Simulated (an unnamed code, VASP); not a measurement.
## Cross-check of MoSeO between VASP and the unnamed code

Wanted: the spread between two codes on one cell, functional and k mesh. The cell is taken from a series of runs on this material, whose earlier steps may have relaxed, scaled, displaced or heated it; both programs get it as it stands.

Calculated with the unnamed code; plane waves, with VASP 6.6.1 beside it; G0W0 gap at LDA.

### 1. Starting point

The cell holds 3 atoms: 1 Mo, 1 O and 1 Se. Cell: a = 3.009 Å, b = 3.009 Å, c = 28.900 Å, α = 90.0°, β = 90.0°, γ = 120.0°. Vacuum lies along c.

### 2. VASP: G0W0 gap, LDA

Quasiparticle shifts depend on high empty states and on the cores, so they are the hardest test of two PAW sets.

Lines of VASP's logs that name or quote its potential files are left out.

The run reads the wave functions of an earlier VASP run, which isn't shown here.

INCAR reads:

```
SYSTEM = MoSeO
PREC = Accurate
ENCUT = 440
ISMEAR = 0
SIGMA = 0.01
LREAL = .FALSE.
GGA = CA
NBANDS = 824
LASPH = .TRUE.
ALGO = EVGW0
NELMGW = 1
ENCUTGW = 135
NOMEGA = 64
PRECFOCK = Fast
NBANDSGW = 24
LWAVE = .FALSE.
LCHARG = .FALSE.
```

POSCAR reads:

```
MoSeO
1.0
    3.0092173086      0.0000000000      0.0000000000
   -1.5046086543      2.6060586348      0.0000000000
    0.0000000000      0.0000000000     28.9000000000
Mo O Se
1 1 1
Direct
    0.3333333333      0.6666666667      0.5115069025
    0.6666666667      0.3333333333      0.5492521945
    0.6666666667      0.3333333333      0.4507478055
```

KPOINTS reads:

```
Automatic mesh
0
Gamma
6 6 1
0 0 0
```

Potentials, in the order of the species: Mo_sv_GW, O_GW and Se_GW (LDA family, release 64).

Command:

```console
$ mpirun -np 8 vasp_std
```

Numbers of over 12 decimals in the logs are rounded to 6 here.

Output:

```text
[banner, memory and clock lines left out]
running    8 mpi-ranks, on    1 nodes
 distrk:  each k-point on    8 cores,    1 groups
 distr:  one band on    1 cores,    8 groups

 POSCAR found type information on POSCAR MoO Se
 POSCAR found :  3 types and       3 ions
|                                                                             |
|           W    W    AA    RRRRR   N    N  II  N    N   GGGG   !!!           |
|           W    W   A  A   R    R  NN   N  II  NN   N  G    G  !!!           |
|           W    W  A    A  R    R  N N  N  II  N N  N  G       !!!           |
|           W WW W  AAAAAA  RRRRR   N  N N  II  N  N N  G  GGG   !            |
|           WW  WW  A    A  R   R   N   NN  II  N   NN  G    G                |
|           W    W  A    A  R    R  N    N  II  N    N   GGGG   !!!           |
|                                                                             |
|     For optimal performance we recommend to set                             |
|       NCORE = 2 up to number-of-cores-per-socket                            |
|     NCORE specifies how many cores store one orbital (NPAR=cpu/NCORE).      |
|     This setting can greatly improve the performance of VASP for DFT.       |
|     The default, NCORE=1 might be grossly inefficient on modern             |
|     multi-core architectures or massively parallel machines. Do your [...]  |
|     Unfortunately you need to use the default for GW and RPA                |
|     calculations (for HF NCORE is supported but not extensively tested      |
|     yet).                                                                   |
|                                                                             |

|                                                                             |
|           W    W    AA    RRRRR   N    N  II  N    N   GGGG   !!!           |
|           W    W   A  A   R    R  NN   N  II  NN   N  G    G  !!!           |
|           W    W  A    A  R    R  N N  N  II  N N  N  G       !!!           |
|           W WW W  AAAAAA  RRRRR   N  N N  II  N  N N  G  GGG   !            |
|           WW  WW  A    A  R   R   N   NN  II  N   NN  G    G                |
|           W    W  A    A  R    R  N    N  II  N    N   GGGG   !!!           |
|                                                                             |
|     The default for ENCUTGWSOFT is different in this version of VASP.       |
|     please manually set ENCUTGWSOFT =135 in the INCAR file.                 |
|                                                                             |

 LDA part: xc-table for (Slater(with rela. corr.)+CA(PZ))
 , standard interpolation
 found WAVECAR, reading the header
 POSCAR, INCAR and KPOINTS ok, starting setup
 FFT: planning ... GRIDC
 FFT: planning ... GRID_SOFT
 FFT: planning ... GRID
 reading WAVECAR
 the WAVECAR file was read successfully
 initial charge from wavefunction

 The Fermi energy was updated, please check that it is located mid-gap
 values below the HOMO (VB) or above the LUMO (CB) will cause erroneous energies
 E-fermi :  -2.5289

 calculate exact exchange contribution
 the WAVEDER file was read successfully
|                                                                             |
|           W    W    AA    RRRRR   N    N  II  N    N   GGGG   !!!           |
|           W    W   A  A   R    R  NN   N  II  NN   N  G    G  !!!           |
|           W    W  A    A  R    R  N N  N  II  N N  N  G       !!!           |
|           W WW W  AAAAAA  RRRRR   N  N N  II  N  N N  G  GGG   !            |
|           WW  WW  A    A  R   R   N   NN  II  N   NN  G    G                |
|           W    W  A    A  R    R  N    N  II  N    N   GGGG   !!!           |
|                                                                             |
|     Automatic setting of frequency mesh for GW failed. Frequency mesh       |
|     properly not suitable for determining QP energies. Consider             |
|     increasing number of kpoints.                                           |
|                                                                             |

energies w=
    0.000    0.000    0.679    0.000    1.356    0.000    2.031    0.000
    2.700    0.000    3.365    0.000    4.022    0.000    4.672    0.000
    5.315    0.000    5.948    0.000    6.573    0.000    7.189    0.000
    7.797    0.000    8.396    0.000    8.988    0.000    9.574    0.000
   10.153    0.000   10.726    0.000   11.296    0.000   11.862    0.000
   12.426    0.000   12.989    0.000   13.552    0.000   14.116    0.000
   14.683    0.000   15.255    0.000   15.832    0.000   16.416    0.000
   17.010    0.000   17.615    0.000   18.233    0.000   18.866    0.000
   19.517    0.000   20.189    0.000   20.884    0.000   21.606    0.000
   22.358    0.000   23.146    0.000   23.973    0.000   24.845    0.000
   25.769    0.000   26.753    0.000   27.804    0.000   28.933    0.000
   30.152    0.000   31.476    0.000   32.923    0.000   34.513    0.000
   36.273    0.000   38.235    0.000   40.441    0.000   42.942    0.000
   45.805    0.000   49.121    0.000   53.008    0.000   57.631    0.000
   63.221    0.000   70.119    0.000   78.839    0.000   90.205    0.000
  105.620    0.000  127.681    0.000  161.805    0.000  221.461    0.000
 responsefunction array rank=     824
 LDA part: xc-table for (Slater(with rela. corr.)+CA(PZ))
 , standard interpolation

 allocating   8 responsefunctions rank=   824
 shmem allocating  64 responsefunctions rank=   824
 response function shared by NCSHMEM nodes    1
 Doing            8  frequencies on each core in blocks of           64
NQ=   1    0.0000    0.0000    0.0000,
|.........|.........|.........|.........|.........|.........|.........|.........
 performed       1035000 updates of chi_q(r,r)
 total number of BLAS operations       5211.70 Gflops
NQ=   2    0.1667    0.0000    0.0000,
|.........|.........|.........|.........|.........|.........|.........|.........
 performed       2862000 updates of chi_q(r,r)
 total number of BLAS operations      14035.80 Gflops
NQ=   3    0.3333    0.0000    0.0000,
|.........|.........|.........|.........|.........|.........|.........|.........
 performed       4689000 updates of chi_q(r,r)
 total number of BLAS operations      23935.64 Gflops
NQ=   4    0.5000    0.0000    0.0000,
|.........|.........|.........|.........|.........|.........|.........|.........
 performed       6160000 updates of chi_q(r,r)
 total number of BLAS operations      31733.24 Gflops
NQ=   5    0.1667    0.1667    0.0000,
|.........|.........|.........|.........|.........|.........|.........|.........
 performed       8105000 updates of chi_q(r,r)
 total number of BLAS operations      41769.85 Gflops
NQ=   6    0.3333    0.1667    0.0000,
|.........|.........|.........|.........|.........|.........|.........|.........
 performed      10287000 updates of chi_q(r,r)
 total number of BLAS operations      53398.19 Gflops
NQ=   7    0.3333    0.3333    0.0000,
|.........|.........|.........|.........|.........|.........|.........|.........
 performed      11520000 updates of chi_q(r,r)
 total number of BLAS operations      59636.13 Gflops
 resolving degeneracies of screened two electron integrals

 calculate QP shifts <psi_nk| G(iteration)W_0 |psi_nk>: iteration 1
 entering main loop
```

From OUTCAR (step 2):

```text
ion  position               nearest neighbor table
   1  0.333  0.667  0.512-   2 2.05   2 2.05   2 2.05   3 2.47   3 2.47   3 2.47
   2  0.667  0.333  0.549-   1 2.05   1 2.05   1 2.05
   3  0.667  0.333  0.451-   1 2.47   1 2.47   1 2.47

  LATTYP: Found a hexagonal cell.
 ALAT       =     3.0092173086
 C/A-ratio  =     9.6038261901

 Subroutine GETGRP returns: Found  6 space group operations
 (whereof  6 operations were pure point group operations)

The static configuration has the point symmetry C_3v.

 Found      7 irreducible k-points:

   k-points           NKPTS =      7   k-points in BZ     NKDIM =     36   number of bands    NBANDS=    824

   dimension x,y,z NGX =    24 NGY =   24 NGZ =  200
   dimension x,y,z NGXF=    48 NGYF=   48 NGZF=  400

   ENCUT  =  440.0 eV  32.34 Ry    5.69 a.u.   5.15  5.15 49.43*2*pi/ulx,y,z

   NELECT =      26.0000    total number of electrons

  energy-cutoff  :      440.00
  volume of cell :      226.64
      direct lattice vectors                 reciprocal lattice vectors
     3.009217309  0.000000000  0.000000000     0.332312325  0.191860610  0.000000000
    -1.504608654  2.606058635  0.000000000     0.000000000  0.383721220  0.000000000
     0.000000000  0.000000000 28.900000000     0.000000000  0.000000000  0.034602076

 k-points in reciprocal lattice and weights: Automatic mesh
   0.00000000  0.00000000  0.00000000       0.028
   0.16666667  0.00000000  0.00000000       0.167
   0.33333333  0.00000000  0.00000000       0.167
   0.50000000  0.00000000  0.00000000       0.083
   0.16666667  0.16666667  0.00000000       0.167
   0.33333333  0.16666667  0.00000000       0.333
   0.33333333  0.33333333  0.00000000       0.056

 E-fermi :  -2.5289

 QP shifts <psi_nk| G(iteration)W_0 |psi_nk>: iteration 1
 for sc-GW calculations column KS-energies equals QP-energies in previous step
 and V_xc(KS)=  KS-energies - (<T + V_ion + V_H > + <T+V_H+V_ion>^1  + <V_x>^1)
 k-point   1 :       0.0000    0.0000    0.0000
  band No.  KS-energies  QP-energies   sigma(KS)   V_xc(KS)     V^pw_x(r,r')   Z            occupation Imag(sigma)
    ...
     10      -6.9019      -7.6318     -14.7914     -13.8198     -17.3544       0.7512       2.0000       0.3204
     11      -4.6963      -4.9993     -17.3661     -16.9685     -18.0494       0.7620       2.0000       0.1437
     12      -4.6963      -4.9993     -17.3661     -16.9685     -18.0494       0.7620       2.0000       0.1437
     13      -2.9729      -3.1931     -18.1884     -17.8927     -19.0388       0.7446       2.0000       0.1004
     14      -0.8190       0.3775     -17.5668     -19.1704     -13.8600       0.7461       0.0000      -0.2192
     15      -0.8190       0.3775     -17.5668     -19.1704     -13.8600       0.7461       0.0000      -0.2192
     16       0.1827       1.1349     -13.8154     -15.0568      -9.9984       0.7671       0.0000      -0.2684
     17       0.1827       1.1349     -13.8154     -15.0568      -9.9984       0.7671       0.0000      -0.2684
    ...

 k-point   2 :       0.1667    0.0000    0.0000
  band No.  KS-energies  QP-energies   sigma(KS)   V_xc(KS)     V^pw_x(r,r')   Z            occupation Imag(sigma)
    ...
     10      -6.7371      -7.3478     -15.8152     -14.9990     -18.3799       0.7482       2.0000       0.3248
     11      -5.6068      -6.1754     -15.6048     -14.8652     -16.9347       0.7689       2.0000       0.1911
     12      -4.9725      -5.3355     -16.7687     -16.2936     -17.4823       0.7639       2.0000       0.1535
     13      -3.4908      -3.7183     -18.4350     -18.1300     -19.5896       0.7460       2.0000       0.1341
     14      -1.3275      -0.2911     -14.4336     -15.7832     -10.9447       0.7679       0.0000      -0.1909
     15      -0.7548       0.3415     -16.7282     -18.1946     -13.2412       0.7476       0.0000      -0.2167
     16      -0.5574       0.5666     -16.4874     -17.9878     -12.5265       0.7492       0.0000      -0.2457
     17       0.2498       1.3435     -15.2724     -16.7223     -11.0167       0.7543       0.0000      -0.2950
    ...

 k-point   3 :       0.3333    0.0000    0.0000
  band No.  KS-energies  QP-energies   sigma(KS)   V_xc(KS)     V^pw_x(r,r')   Z            occupation Imag(sigma)
    ...
     10      -7.8409      -8.4130     -17.4098     -16.6231     -21.3307       0.7272       2.0000       0.4746
     11      -6.0888      -6.7507     -15.5921     -14.7151     -17.7012       0.7548       2.0000       0.2468
     12      -4.9399      -5.4174     -16.2324     -15.6116     -17.2291       0.7690       2.0000       0.1563
     13      -4.3756      -4.6624     -17.6703     -17.2873     -19.0737       0.7491       2.0000       0.1815
     14      -1.7211      -0.6725     -15.0091     -16.3868     -11.4819       0.7611       0.0000      -0.1919
     15      -1.0416       0.0519     -16.4316     -17.8900     -12.7164       0.7498       0.0000      -0.2131
     16      -0.0295       1.1225     -16.7634     -18.3063     -12.4012       0.7467       0.0000      -0.3022
     17       0.8310       2.0317     -16.7353     -18.3518     -12.0734       0.7427       0.0000      -0.3706
    ...

 k-point   4 :       0.5000    0.0000    0.0000
  band No.  KS-energies  QP-energies   sigma(KS)   V_xc(KS)     V^pw_x(r,r')   Z            occupation Imag(sigma)
    ...
     10      -7.9375      -8.4249     -18.5326     -17.8511     -22.9691       0.7152       2.0000       0.5283
     11      -5.9946      -6.6783     -15.6598     -14.7564     -17.7001       0.7567       2.0000       0.2361
     12      -4.7468      -5.2868     -16.0752     -15.3750     -17.3327       0.7714       2.0000       0.1554
     13      -4.1417      -4.4503     -17.7706     -17.3593     -19.1881       0.7505       2.0000       0.1630
     14      -1.5347      -0.4620     -15.5349     -16.9581     -11.6185       0.7537       0.0000      -0.2235
     15      -0.9384       0.2216     -17.3115     -18.8736     -13.2048       0.7426       0.0000      -0.2392
     16       0.0122       1.1180     -15.4646     -16.9235     -11.1593       0.7580       0.0000      -0.2899
     17       0.9741       2.1735     -16.5793     -18.1914     -11.8670       0.7440       0.0000      -0.3834
    ...

[... 3 further parts left out ...]
```

### Rerun on a finer frequency grid

Before these numbers are used, one warning in the log of VASP's run of step 2 needs an answer:

```text
 -----------------------------------------------------------------------------
|                                                                             |
|           W    W    AA    RRRRR   N    N  II  N    N   GGGG   !!!           |
|           W    W   A  A   R    R  NN   N  II  NN   N  G    G  !!!           |
|           W    W  A    A  R    R  N N  N  II  N N  N  G       !!!           |
|           W WW W  AAAAAA  RRRRR   N  N N  II  N  N N  G  GGG   !            |
|           WW  WW  A    A  R   R   N   NN  II  N   NN  G    G                |
|           W    W  A    A  R    R  N    N  II  N    N   GGGG   !!!           |
|                                                                             |
|     Automatic setting of frequency mesh for GW failed. Frequency mesh       |
|     properly not suitable for determining QP energies. Consider             |
|     increasing number of kpoints.                                           |
|                                                                             |
 -----------------------------------------------------------------------------
```

The input set NOMEGA = 64 and nothing else about the grid, which reaches 221 eV with a spacing of 0.58 eV near 10 eV. Its first step, 0.68 eV, is too large beside a starting gap of 0.89 eV. The warning suggests more k points, but the grid itself can be refined on the same mesh. A coarse grid also brings a wide broadening, because the default CSHIFT goes as OMEGAMAX/NOMEGA, and that shifts the quasiparticle levels.

The rerun takes more frequencies, sets the end of the grid's dense part (OMEGAMAX), and fixes CSHIFT so that grid and broadening can be tested one at a time. After a fresh ground state and empty bands, the GW step runs with these changes:

```diff
-NOMEGA = 64
+NOMEGA = 384
+MAXMEM = 1400
+OMEGAMAX = 30
+CSHIFT = 0.2
```

MAXMEM only caps each rank's memory. Started by `mpirun -np 8 vasp_std`, it gives these band edges in OUTCAR:

```text
 k-point   1 :       0.0000    0.0000    0.0000
  band No.  KS-energies  QP-energies   sigma(KS)   V_xc(KS)     V^pw_x(r,r')   Z            occupation Imag(sigma)
    ...
     13      -2.9729      -3.1333     -18.1097     -17.8926     -19.0388       0.7389       2.0000       0.0057
    ...
 k-point   7 :       0.3333    0.3333    0.0000
  band No.  KS-energies  QP-energies   sigma(KS)   V_xc(KS)     V^pw_x(r,r')   Z            occupation Imag(sigma)
    ...
     14      -2.0849      -1.1246     -16.4289     -17.7331     -12.8516       0.7363       0.0000      -0.0511
```

All runs of the test:

| run | NOMEGA | OMEGAMAX (eV) | CSHIFT (eV) | spacing near 10 eV (eV) | grid warning | gap (eV) |
| --- | --- | --- | --- | --- | --- | --- |
| first run | 64 | default | default | 0.58 | yes | 2.180 |
| the same again | 64 | default | default | 0.58 | yes | 2.180 |
| test | 192 | 30 | 0.4 | 0.30 | no | 2.035 |
| test | 192 | 30 | 0.2 | 0.30 | no | 2.010 |
| rerun | 384 | 30 | 0.2 | 0.15 | no | 2.009 |

Doubling the grid from 192 to 384 points moves the gap by 1 meV, and the warning is gone. Halving the broadening from 0.4 to 0.2 eV moves it by 25 meV. The rerun is thus converged in the frequency integration to about 0.02 eV. The first run was on 8 MPI ranks of Intel Xeon Platinum 8375C at 2.90GHz (Ice Lake), shared host. The new runs used another build of VASP 6.6.1, on 8 MPI ranks of AMD EPYC (Zen 3) in a virtual machine, shared host.

The quasiparticle gap on this mesh is 2.01 eV, not 2.18 eV: the first grid put it 0.17 eV (9 %) too high. The smallest direct gap goes from 3.42 to 3.23 eV. Anything else that rests on VASP's first quasiparticle levels still carries the first grid's error. The reruns keep the bands, response cutoff and k mesh of the first, so they say nothing about convergence in those.

[end of part 1 of 2]

[Lines on the potential files, build, host, timing and source positions are cut from VASP's logs without a mark.]

[Logs are printed without paths, hosts, clocks, repeated set-up lines and the standing remarks that a program may print on its own settings, such as how far it seeks lower states.]

[Hosts, paths, dates, database ids (printed as entryN), source tags and the programs' standing remarks are cut or masked in the printed files.]
